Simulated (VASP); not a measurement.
# PbTe, surface energy: which settings are enough?

PbTe, slab, 14 atoms in the cell. PBE; PAW potentials Pb_d, Te (PBE set). VASP 6.6.1.

Wanted: surface energy, atoms not relaxed within 0.02 J/m²; face levels within 0.04 eV.

Crystal: TePb, Pm-3m; Face: (1 1 0); Starting cell: bulk cell relaxed first with the same functional.

Face levels: vacuum level at each face, counted from the Fermi level.

The series start from vacuum (Å): 12; k spacing (1/Å): 0.35; Smearing SIGMA (eV): 0.05; Cutoff ENCUT (eV): 310; SCF threshold EDIFF (eV): 1e-6; PREC: Accurate; LREAL: .FALSE.; ALGO: Normal; atomic planes: 3. Each series keeps the choices made before it, and each single choice may use up half of a tolerance. Times cover all steps of a run.

## Vacuum (Å)

| Vacuum (Å) | Surface energy, atoms not relaxed (J/m²) | Face levels, largest deviation (eV) | Time (s) |
|---|---|---|---|
| 5 | 0.204 | 0.049 | 11 |
| 7 | 0.219 | 0.035 | 13 |
| 9 | 0.223 | 0.011 | 14 |
| 12 | 0.224 | 0.000 | 18 |
| 15 | 0.224 | 0.001 | 20 |
| 20 (reference) | 0.224 | 0.000 | 24 |

Chosen: 9, the loosest value from which every tighter one stays within half of the tolerance.

## k spacing (1/Å)

| k spacing (1/Å) | Surface energy, atoms not relaxed (J/m²) | Face levels, largest deviation (eV) | Time (s) |
|---|---|---|---|
| 0.8 | 0.322 | 0.018 | 8.2 |
| 0.6 | 0.217 | 0.028 | 7.9 |
| 0.45 | 0.214 | 0.025 | 10 |
| 0.35 | 0.223 | 0.013 | 14 |
| 0.25 | 0.213 | 0.042 | 19 |
| 0.2 (reference) | 0.222 | 0.000 | 26 |

Chosen: 0.2; the next looser run is off by more than half of the tolerance, so convergence isn't shown beyond this value.

## Smearing SIGMA (eV)

| Smearing SIGMA (eV) | Surface energy, atoms not relaxed (J/m²) | Face levels, largest deviation (eV) | Time (s) |
|---|---|---|---|
| 0.2 | 0.224 | 0.008 | 24 |
| 0.1 | 0.222 | 0.002 | 25 |
| 0.05 | 0.222 | 0.002 | 26 |
| 0.02 (reference) | 0.222 | 0.000 | 24 |

Chosen: 0.2.

## Cutoff ENCUT (eV)

| Cutoff ENCUT (eV) | Surface energy, atoms not relaxed (J/m²) | Face levels, largest deviation (eV) | Time (s) |
|---|---|---|---|
| 190 | 0.229 | 0.007 | 13 |
| 240 | 0.223 | 0.002 | 17 |
| 280 | 0.223 | 0.002 | 23 |
| 310 | 0.224 | 0.001 | 24 |
| 360 | 0.223 | 0.001 | 34 |
| 430 (reference) | 0.223 | 0.000 | 42 |

Chosen: 190.

## SCF threshold EDIFF (eV)

| SCF threshold EDIFF (eV) | Surface energy, atoms not relaxed (J/m²) | Face levels, largest deviation (eV) | Time (s) |
|---|---|---|---|
| 0.001 | 0.229 | 0.127 | 9.3 |
| 0.0001 | 0.229 | 0.003 | 12 |
| 1e-5 | 0.229 | 0.001 | 13 |
| 1e-6 | 0.229 | 0.001 | 13 |
| 1e-7 (reference) | 0.229 | 0.000 | 16 |

Chosen: 0.0001.

## PREC

| PREC | Surface energy, atoms not relaxed (J/m²) | Face levels, largest deviation (eV) | Time (s) |
|---|---|---|---|
| Accurate | 0.229 | 0.000 | 12 |
| Normal | 0.222 | 0.001 | 7.1 |

Chosen: Normal, the fastest of those that stay within half of the tolerance.

## LREAL

| LREAL | Surface energy, atoms not relaxed (J/m²) | Face levels, largest deviation (eV) | Time (s) |
|---|---|---|---|
| .FALSE. | 0.222 | 0.000 | 7.1 |
| Auto | 0.221 | 0.000 | 7.4 |

Chosen: .FALSE.; no other choice that stays within half of the tolerance saves 30 % of the time.

## ALGO

| ALGO | Surface energy, atoms not relaxed (J/m²) | Face levels, largest deviation (eV) | Time (s) |
|---|---|---|---|
| Normal | 0.222 | 0.000 | 7.1 |
| Fast | 0.222 | 0.002 | 7.0 |
| All | 0.222 | 0.003 | 8.7 |

Chosen: Normal.

## Atomic planes

| Atomic planes | Surface energy, atoms not relaxed (J/m²) | Face levels, largest deviation (eV) | Time (s) |
|---|---|---|---|
| 2 | 0.175 | 0.531 | 5.7 |
| 3 | 0.222 | 0.100 | 7.1 |
| 4 | 0.222 | 0.124 | 9.5 |
| 5 | 0.222 | 0.073 | 14 |
| 6 | 0.220 | 0.047 | 17 |
| 7 (reference) | 0.218 | 0.000 | 20 |

Chosen: 7; the next looser run is off by more than half of the tolerance, so convergence isn't shown beyond this value.

## All choices together

| Input | Surface energy, atoms not relaxed (J/m²) | Face levels, largest deviation (eV) | Time (s) |
|---|---|---|---|
| program defaults, thin vacuum, coarse mesh (naive) | 0.209 | 0.018 | 3.6 |
| chosen settings | 0.205 | 0.051 | 52 |
| reference settings throughout | 0.202 | 0.000 | 400 |

The tolerance is missed in the face levels, so this input isn't good enough yet.

Values of the reference run: Face levels: 4.234, 4.234 eV.

3 cheaper combinations failed this check first and made the worst setting one step tighter.

## The input

INCAR.step1:
```
PREC     = Accurate       # precision mode
ENCUT    = 240            # plane-wave cutoff, eV
EDIFF    = 1E-4           # SCF threshold, eV
ISMEAR   = 0              # smearing method
SIGMA    = 0.2            # smearing width, eV
LREAL    = False          # projectors in reciprocal space
LASPH    = True           # aspherical terms in the spheres
ALGO     = Normal         # electronic algorithm
NELM     = 120            # most SCF steps
LWAVE    = False          # write WAVECAR
LCHARG   = False          # write CHGCAR
GGA      = PE             # functional
KPAR     = 8             
```

INCAR.step2, as INCAR.step1 but for:
```
+ LVHAR = True
+ LVACPOTAV = True
+ LDIPOL = True
+ IDIPOL = 3
+ DIPOL = 0.5 0.5 0.5
```

KPOINTS.step1:
```
Automatic mesh
0
Gamma
  8 6 19
  0 0 0
```

KPOINTS.step2:
```
Automatic mesh
0
Gamma
  8 6 1
  0 0 0
```

POSCAR.step1:
```
TePb
1.0
    3.9847888375      0.0000000000      0.0000000000
    0.0000000000      5.6353424171      0.0000000000
    0.0000000000      2.8176712086      2.8176712086
Pb Te
1 1
Direct
    0.0000000000      0.0000000000      0.0000000000
    0.5000000000      0.5000000000      0.0000000000
```

POSCAR.step2:
```
TePb
1.0
    3.9847888375      0.0000000000      0.0000000000
    0.0000000000      5.6353424171      0.0000000000
    0.0000000000      0.0000000000     28.9060272518
Pb Te
7 7
Direct
    0.0000000000      0.2500000000      0.2075691671
    0.0000000000      0.7500000000      0.3050461113
    0.0000000000      0.2500000000      0.4025230557
    0.0000000000      0.7500000000      0.5000000000
    0.0000000000      0.2500000000      0.5974769443
    0.0000000000      0.7500000000      0.6949538887
    0.0000000000      0.2500000001      0.7924308329
    0.5000000000      0.7500000000      0.2075691671
    0.5000000000      0.2500000000      0.3050461113
    0.5000000000      0.7500000000      0.4025230557
    0.5000000000      0.2500000000      0.5000000000
    0.5000000000      0.7500000000      0.5974769443
    0.5000000000      0.2500000000      0.6949538887
    0.5000000000      0.7500000001      0.7924308329
```

Commands (each step's output is kept before the next begins):
```
cat potpaw_PBE.64/Pb_d/POTCAR potpaw_PBE.64/Te/POTCAR > POTCAR
cp INCAR.step1 INCAR
cp KPOINTS.step1 KPOINTS
cp POSCAR.step1 POSCAR
mpirun -np 8 vasp_std > vasp.out
rm WAVECAR CHG
cp INCAR.step2 INCAR
cp KPOINTS.step2 KPOINTS
cp POSCAR.step2 POSCAR
mpirun -np 8 vasp_std > vasp.out
```

The naive input happens to agree within the tolerance here, in 3.6 s.

Limits: The program found no field-free region, so the vacuum level is rough; the atoms keep their starting positions, so the number serves for convergence, not as the relaxed result.

The chosen input took VASP 6.6.1 52 s on 8 cores (AMD EPYC 9R45 (Zen 5)), a shared host.

## An input that fails: one k point in the plane

It runs to its end, but against the unchanged starting input it is off by 0.313 J/m² in the surface energy, atoms not relaxed, 0.404 eV in the face levels.

k mesh: 5 × 4 × 1 becomes 1 × 1 × 1; k-point spacing in the plane (1/Å): 0.35 becomes 9.

Changes against the starting input:
```
(step 1)
- KPAR = 8
```

A closer look at the VASP input:

A setting needs another look in some of the VASP runs behind these results. With these potentials the plane-wave cutoff is too low for an accurate stress. An incomplete basis shows most in the stress, where it acts as a false pressure (Pulay stress), and so also in a relaxed cell. The usual choice for stresses is about 1.3 times the largest ENMAX.

Each run in the table below was done again with the change shown and all else as before. Rows with the same label are different runs. No other runs are compared here.

| run | change | quantity | first run | second run |
| --- | --- | --- | --- | --- |
| TePb, PBE, 8×6×1 mesh, Pb_d | ENCUT 190 → 320 | largest force on an atom (eV/Å) | 0.505 | 0.508 |
| TePb, PBE, 8×6×1 mesh, Pb_d | ENCUT 190 → 320 | largest force on an atom (eV/Å) | 0.507 | 0.509 |

The values in the table hardly move, which could only be known by checking.

All runs used VASP 6.6.1, the later ones in a build with local bug fixes that don't change this comparison. The second runs took 7.3 min to 8.2 min each on one core of an Intel Xeon, on a shared host.
